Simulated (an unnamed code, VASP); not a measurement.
# AlN: VASP beside the unnamed code

Aim: how closely do two programs agree when they are given the same cell, functional and k mesh?

Program: the unnamed code. Level of theory: plane waves, with VASP 6.6.1 beside it; G0W0 gap at PBE. Results are calculated unless marked as measured.

In doubt: GW ran without a cut-off Coulomb interaction for the vacuum, so the values of those runs are not to be relied on.

## (1) Starting point

The cell holds 2 atoms: 1 Al and 1 N. Cell: a = 2.919 Å, b = 2.919 Å, c = 20.000 Å, α = 90.0°, β = 90.0°, γ = 120.0°. Vacuum lies along c.

Structure file:

```cif
data_structure
_symmetry_space_group_name_H-M 'P 1'
_symmetry_Int_Tables_number 1
_cell_length_a 2.9193
_cell_length_b 2.9193
_cell_length_c 20.0000
_cell_angle_alpha 90.000
_cell_angle_beta 90.000
_cell_angle_gamma 120.000
_cell_volume 147.61
loop_
_atom_site_label
_atom_site_type_symbol
_atom_site_fract_x
_atom_site_fract_y
_atom_site_fract_z
_atom_site_occupancy
Al1 Al 0.33333 0.66667 0.50001 1
N2 N 0.66667 0.33333 0.49999 1
```

## (2) VASP: G0W0 gap, PBE

Quasiparticle shifts depend on high empty states and on the cores, so they are the hardest test of two PAW sets.

Lines of VASP's logs that name or quote its potential files are left out.

The run reads the wave functions of an earlier VASP run, which isn't shown here.

INCAR reads:

```
SYSTEM = AlN
PREC = Accurate
ENCUT = 450
ISMEAR = 0
SIGMA = 0.01
LREAL = .FALSE.
GGA = PE
NBANDS = 288
ALGO = EVGW0
NELMGW = 1
ENCUTGW = 90
NOMEGA = 48
PRECFOCK = Fast
NBANDSGW = 16
LWAVE = .FALSE.
LCHARG = .FALSE.
```

POSCAR reads:

```
AlN
1.0
    2.9192576153      0.0000000000      0.0000000000
   -1.4596288076      2.5281512550      0.0000000000
    0.0000000000      0.0000000000     20.0000000000
Al N
1 1
Direct
    0.3333333333      0.6666666667      0.5000124800
    0.6666666667      0.3333333333      0.4999875200
```

KPOINTS reads:

```
Automatic mesh
0
Gamma
9 9 1
0 0 0
```

The projector-augmented-wave data sets are Al_GW and N_GW (PBE family, release 64).

Run with:

```sh
> mpirun -np 8 vasp_std
```

Numbers of over 12 decimals in the logs are rounded to 6 here.

The log of the run:

```text
[banner, memory and clock lines left out]
running    8 mpi-ranks, on    1 nodes
 distrk:  each k-point on    8 cores,    1 groups
 distr:  one band on    1 cores,    8 groups

 POSCAR found type information on POSCAR AlN
 POSCAR found :  2 types and       2 ions
|                                                                             |
|           W    W    AA    RRRRR   N    N  II  N    N   GGGG   !!!           |
|           W    W   A  A   R    R  NN   N  II  NN   N  G    G  !!!           |
|           W    W  A    A  R    R  N N  N  II  N N  N  G       !!!           |
|           W WW W  AAAAAA  RRRRR   N  N N  II  N  N N  G  GGG   !            |
|           WW  WW  A    A  R   R   N   NN  II  N   NN  G    G                |
|           W    W  A    A  R    R  N    N  II  N    N   GGGG   !!!           |
|                                                                             |
|     For optimal performance we recommend to set                             |
|       NCORE = 2 up to number-of-cores-per-socket                            |
|     NCORE specifies how many cores store one orbital (NPAR=cpu/NCORE).      |
|     This setting can greatly improve the performance of VASP for DFT.       |
|     The default, NCORE=1 might be grossly inefficient on modern             |
|     multi-core architectures or massively parallel machines. Do your [...]  |
|     Unfortunately you need to use the default for GW and RPA                |
|     calculations (for HF NCORE is supported but not extensively tested      |
|     yet).                                                                   |
|                                                                             |

|                                                                             |
|           W    W    AA    RRRRR   N    N  II  N    N   GGGG   !!!           |
|           W    W   A  A   R    R  NN   N  II  NN   N  G    G  !!!           |
|           W    W  A    A  R    R  N N  N  II  N N  N  G       !!!           |
|           W WW W  AAAAAA  RRRRR   N  N N  II  N  N N  G  GGG   !            |
|           WW  WW  A    A  R   R   N   NN  II  N   NN  G    G                |
|           W    W  A    A  R    R  N    N  II  N    N   GGGG   !!!           |
|                                                                             |
|     The default for ENCUTGWSOFT is different in this version of VASP.       |
|     please manually set ENCUTGWSOFT =90 in the INCAR file.                  |
|                                                                             |

 LDA part: xc-table for (Slater+PW92), standard interpolation
 found WAVECAR, reading the header
 POSCAR, INCAR and KPOINTS ok, starting setup
 FFT: planning ... GRIDC
 FFT: planning ... GRID_SOFT
 FFT: planning ... GRID
 reading WAVECAR
 the WAVECAR file was read successfully
 initial charge from wavefunction

 The Fermi energy was updated, please check that it is located mid-gap
 values below the HOMO (VB) or above the LUMO (CB) will cause erroneous energies
 E-fermi :  -2.2841

 calculate exact exchange contribution
 the WAVEDER file was read successfully
energies w=
    0.000    0.000    1.321    0.000    2.636    0.000    3.942    0.000
    5.234    0.000    6.508    0.000    7.763    0.000    8.996    0.000
   10.207    0.000   11.397    0.000   12.566    0.000   13.715    0.000
   14.848    0.000   15.966    0.000   17.074    0.000   18.173    0.000
   19.269    0.000   20.364    0.000   21.464    0.000   22.572    0.000
   23.694    0.000   24.835    0.000   26.001    0.000   27.198    0.000
   28.434    0.000   29.717    0.000   31.056    0.000   32.462    0.000
   33.947    0.000   35.526    0.000   37.217    0.000   39.040    0.000
   41.022    0.000   43.193    0.000   45.592    0.000   48.270    0.000
   51.288    0.000   54.730    0.000   58.705    0.000   63.359    0.000
   68.899    0.000   75.615    0.000   83.939    0.000   94.536    0.000
  108.480    0.000  127.643    0.000  155.582    0.000  200.000    0.000
 responsefunction array rank=     296
 LDA part: xc-table for (Slater+PW92), standard interpolation

 allocating   6 responsefunctions rank=   296
 shmem allocating  48 responsefunctions rank=   296
 response function shared by NCSHMEM nodes    1
 Doing            6  frequencies on each core in blocks of           48
NQ=   1    0.0000    0.0000    0.0000,
|.........|.........|.........|.........|.........|.........|.........|.........
 performed        294000 updates of chi_q(r,r)
 total number of BLAS operations        188.77 Gflops
NQ=   2    0.1111    0.0000    0.0000,
|.........|.........|.........|.........|.........|.........|.........|.........
 performed        975000 updates of chi_q(r,r)
 total number of BLAS operations        653.76 Gflops
NQ=   3    0.2222    0.0000    0.0000,
|.........|.........|.........|.........|.........|.........|.........|.........
 performed       1656000 updates of chi_q(r,r)
 total number of BLAS operations       1112.41 Gflops
NQ=   4    0.3333    0.0000    0.0000,
|.........|.........|.........|.........|.........|.........|.........|.........
 performed       2337000 updates of chi_q(r,r)
 total number of BLAS operations       1571.05 Gflops
NQ=   5    0.4444    0.0000    0.0000,
|.........|.........|.........|.........|.........|.........|.........|.........
 performed       3018000 updates of chi_q(r,r)
 total number of BLAS operations       2042.44 Gflops
NQ=   6    0.1111    0.1111    0.0000,
|.........|.........|.........|.........|.........|.........|.........|.........
 performed       3782000 updates of chi_q(r,r)
 total number of BLAS operations       2560.44 Gflops
NQ=   7    0.2222    0.1111    0.0000,
|.........|.........|.........|.........|.........|.........|.........|.........
 performed       4712000 updates of chi_q(r,r)
 total number of BLAS operations       3177.89 Gflops
NQ=   8    0.3333    0.1111    0.0000,
|.........|.........|.........|.........|.........|.........|.........|.........
 performed       5642000 updates of chi_q(r,r)
 total number of BLAS operations       3795.35 Gflops
NQ=   9    0.4444    0.1111    0.0000,
|.........|.........|.........|.........|.........|.........|.........|.........
 performed       6406000 updates of chi_q(r,r)
 total number of BLAS operations       4288.73 Gflops
NQ=  10    0.2222    0.2222    0.0000,
|.........|.........|.........|.........|.........|.........|.........|.........
 performed       7170000 updates of chi_q(r,r)
 total number of BLAS operations       4761.49 Gflops
NQ=  11    0.3333    0.2222    0.0000,
|.........|.........|.........|.........|.........|.........|.........|.........
 performed       8100000 updates of chi_q(r,r)
 total number of BLAS operations       5328.56 Gflops
NQ=  12    0.3333    0.3333    0.0000,
|.........|.........|.........|.........|.........|.........|.........|.........
 performed       8496000 updates of chi_q(r,r)
 total number of BLAS operations       5569.88 Gflops
 resolving degeneracies of screened two electron integrals

 calculate QP shifts <psi_nk| G(iteration)W_0 |psi_nk>: iteration 1
 entering main loop
```

OUTCAR, selected parts (step 2):

```text
ion  position               nearest neighbor table
   1  0.333  0.667  0.500-   2 1.69   2 1.69   2 1.69
   2  0.667  0.333  0.500-   1 1.69   1 1.69   1 1.69

  LATTYP: Found a hexagonal cell.
 ALAT       =     2.9192576153
 C/A-ratio  =     6.8510568903

 Subroutine GETGRP returns: Found  6 space group operations
 (whereof  6 operations were pure point group operations)

The static configuration has the point symmetry C_3v.

 Found     12 irreducible k-points:

   k-points           NKPTS =     12   k-points in BZ     NKDIM =     81   number of bands    NBANDS=    288

   dimension x,y,z NGX =    20 NGY =   20 NGZ =  140
   dimension x,y,z NGXF=    40 NGYF=   40 NGZF=  280

   ENCUT  =  450.0 eV  33.07 Ry    5.75 a.u.   5.05  5.05 34.59*2*pi/ulx,y,z

   NELECT =       8.0000    total number of electrons

  energy-cutoff  :      450.00
  volume of cell :      147.61
      direct lattice vectors                 reciprocal lattice vectors
     2.919257615  0.000000000  0.000000000     0.342552845  0.197772977  0.000000000
    -1.459628808  2.528151255  0.000000000     0.000000000  0.395545954  0.000000000
     0.000000000  0.000000000 20.000000000     0.000000000  0.000000000  0.050000000

 k-points in reciprocal lattice and weights: Automatic mesh
   0.00000000  0.00000000  0.00000000       0.012
   0.11111111  0.00000000  0.00000000       0.074
   0.22222222  0.00000000  0.00000000       0.074
   0.33333333  0.00000000  0.00000000       0.074
   0.44444444  0.00000000  0.00000000       0.074
   0.11111111  0.11111111  0.00000000       0.074
   0.22222222  0.11111111  0.00000000       0.148
   0.33333333  0.11111111  0.00000000       0.148
   0.44444444  0.11111111  0.00000000       0.074
   0.22222222  0.22222222  0.00000000       0.074
   0.33333333  0.22222222  0.00000000       0.148
   0.33333333  0.33333333  0.00000000       0.025

 E-fermi :  -2.2841

 QP shifts <psi_nk| G(iteration)W_0 |psi_nk>: iteration 1
 for sc-GW calculations column KS-energies equals QP-energies in previous step
 and V_xc(KS)=  KS-energies - (<T + V_ion + V_H > + <T+V_H+V_ion>^1  + <V_x>^1)
 k-point   1 :       0.0000    0.0000    0.0000
  band No.  KS-energies  QP-energies   sigma(KS)   V_xc(KS)     V^pw_x(r,r')   Z            occupation Imag(sigma)
      1     -18.1883     -20.3387     -18.6758     -15.6841     -25.7346       0.7188       2.0000       1.3545
      2      -6.6382      -8.6778     -14.5592     -11.9195     -16.8113       0.7727       2.0000       0.2551
      3      -4.3788      -5.8257     -19.1183     -17.2769     -21.9207       0.7858       2.0000       0.1734
      4      -4.3788      -5.8257     -19.1183     -17.2769     -21.9207       0.7858       2.0000       0.1734
      5      -0.6065       0.3808      -4.4552      -5.5823      -2.6181       0.8759       0.0000      -0.0992
      6       1.0039       1.5473      -2.2076      -2.7997      -1.2539       0.9179       0.0000      -0.0711
      7       1.4323       1.3560      -0.5469      -0.4678      -0.1734       0.9659       0.0000      -0.0297
      8       2.3425       2.5490      -1.5107      -1.7303      -0.8491       0.9407       0.0000      -0.0536
    ...

 k-point   2 :       0.1111    0.0000    0.0000
  band No.  KS-energies  QP-energies   sigma(KS)   V_xc(KS)     V^pw_x(r,r')   Z            occupation Imag(sigma)
      1     -18.0214     -20.1767     -18.7497     -15.7677     -25.7771       0.7228       2.0000       1.3324
      2      -6.4422      -8.4635     -14.6708     -12.0663     -16.8868       0.7761       2.0000       0.2456
      3      -5.0368      -6.5767     -18.5610     -16.5882     -21.3652       0.7806       2.0000       0.1892
      4      -4.4747      -5.9431     -19.0506     -17.1787     -21.8612       0.7844       2.0000       0.1756
      5      -0.2200       0.7714      -4.4710      -5.6065      -2.6889       0.8731       0.0000      -0.1003
      6       1.2510       1.8379      -2.3952      -3.0391      -1.3881       0.9114       0.0000      -0.0754
      7       1.7295       1.6524      -0.5479      -0.4681      -0.1779       0.9658       0.0000      -0.0298
      8       2.5952       2.8113      -1.5787      -1.8089      -0.8980       0.9386       0.0000      -0.0553
    ...

 k-point   3 :       0.2222    0.0000    0.0000
  band No.  KS-energies  QP-energies   sigma(KS)   V_xc(KS)     V^pw_x(r,r')   Z            occupation Imag(sigma)
      1     -17.5578     -19.7150     -18.9797     -16.0256     -25.9247       0.7303       2.0000       1.2711
      2      -6.4510      -8.1675     -17.7891     -15.5580     -20.7772       0.7694       2.0000       0.2416
      3      -5.8856      -7.8327     -15.0384     -12.5417     -17.1623       0.7799       2.0000       0.2209
      4      -4.7047      -6.2226     -18.9000     -16.9577     -21.7325       0.7815       2.0000       0.1810
      5       0.7152       1.7329      -4.3491      -5.5184      -2.5169       0.8704       0.0000      -0.1102
      6       1.9181       2.7032      -3.2869      -4.1651      -2.0233       0.8940       0.0000      -0.0943
      7       2.6056       2.5302      -0.5470      -0.4689      -0.1734       0.9657       0.0000      -0.0308
      8       3.3053       3.5559      -1.7979      -2.0661      -1.0369       0.9346       0.0000      -0.0608
    ...

 k-point   4 :       0.3333    0.0000    0.0000
  band No.  KS-energies  QP-energies   sigma(KS)   V_xc(KS)     V^pw_x(r,r')   Z            occupation Imag(sigma)
      1     -16.9319     -19.0570     -19.3636     -16.4520     -26.2157       0.7299       2.0000       1.1896
      2      -7.9073      -9.7605     -17.0838     -14.6316     -20.3318       0.7558       2.0000       0.3169
      3      -5.0966      -6.9156     -15.7462     -13.4240     -17.7796       0.7833       2.0000       0.1916
      4      -4.9458      -6.5148     -18.7543     -16.7449     -21.6125       0.7808       2.0000       0.1865
      5       2.0163       3.1216      -4.5830      -5.8653      -2.5119       0.8621       0.0000      -0.1308
      6       2.4552       3.6927      -5.5945      -7.0498      -3.5253       0.8504       0.0000      -0.1345
      7       4.0337       3.9962      -0.6497      -0.6107      -0.2188       0.9624       0.0000      -0.0346
      8       4.3176       4.5589      -1.4406      -1.6981      -0.6087       0.9369       0.0000      -0.0620
    ...

[... 4 further parts left out ...]
```

## Rerun on a finer frequency grid

VASP gave no warning about it, but the frequency grid of VASP's run of step 2 is coarse. NOMEGA = 48 has to cover frequencies up to 200 eV, and near 10 eV its points are 1.21 eV apart. A coarse grid also brings a wide broadening, because the default CSHIFT goes as OMEGAMAX/NOMEGA, and that shifts the quasiparticle levels.

The rerun takes more frequencies, sets the end of the grid's dense part (OMEGAMAX), and fixes CSHIFT so that grid and broadening can be tested one at a time. After a fresh ground state and empty bands, the GW step runs with these changes:

```diff
-NOMEGA = 48
+NOMEGA = 384
+MAXMEM = 1400
+OMEGAMAX = 30
+CSHIFT = 0.2
```

MAXMEM only caps each rank's memory. One finer run alone wouldn't show convergence, so it is part of a series:

| run | NOMEGA | OMEGAMAX (eV) | CSHIFT (eV) | spacing near 10 eV (eV) | gap (eV) |
| --- | --- | --- | --- | --- | --- |
| first run | 48 | default | default | 1.21 | 5.939 |
| the same again | 48 | default | default | 1.21 | 5.939 |
| test | 192 | 30 | 0.4 | 0.30 | 5.910 |
| test | 192 | 30 | 0.2 | 0.30 | 5.906 |
| rerun | 384 | 30 | 0.2 | 0.15 | 5.905 |

Doubling the grid from 192 to 384 points moves the gap by 1 meV. Halving the broadening from 0.4 to 0.2 eV moves it by 4 meV. So the frequency integration is now good to about 0.02 eV. The first run was on 8 MPI ranks of Intel Xeon Platinum 8259CL at 2.50GHz (Skylake/Cascade Lake), shared host. The new runs used another build of VASP 6.6.1, on 8 MPI ranks of AMD EPYC (Zen 3) in a virtual machine, shared host.

The quasiparticle gap on this mesh is 5.91 eV, not 5.94 eV: the first grid put it 0.03 eV too high. The smallest direct gap goes from 6.21 to 6.17 eV. Any other number that rests on VASP's first quasiparticle levels is still that of the coarse grid. Convergence in the bands, the response cutoff and the k mesh is a separate matter, which this test doesn't settle.

(Part 1 of 2 ends here.)

[Lines on the potential files, build, host, timing and source positions are cut from VASP's logs without a mark.]

[Logs are printed without paths, hosts, clocks, repeated set-up lines and the standing remarks that a program may print on its own settings, such as how far it seeks lower states.]

[Hosts, paths, dates, database ids (printed as entryN), source tags and the programs' standing remarks are cut or masked in the printed files.]
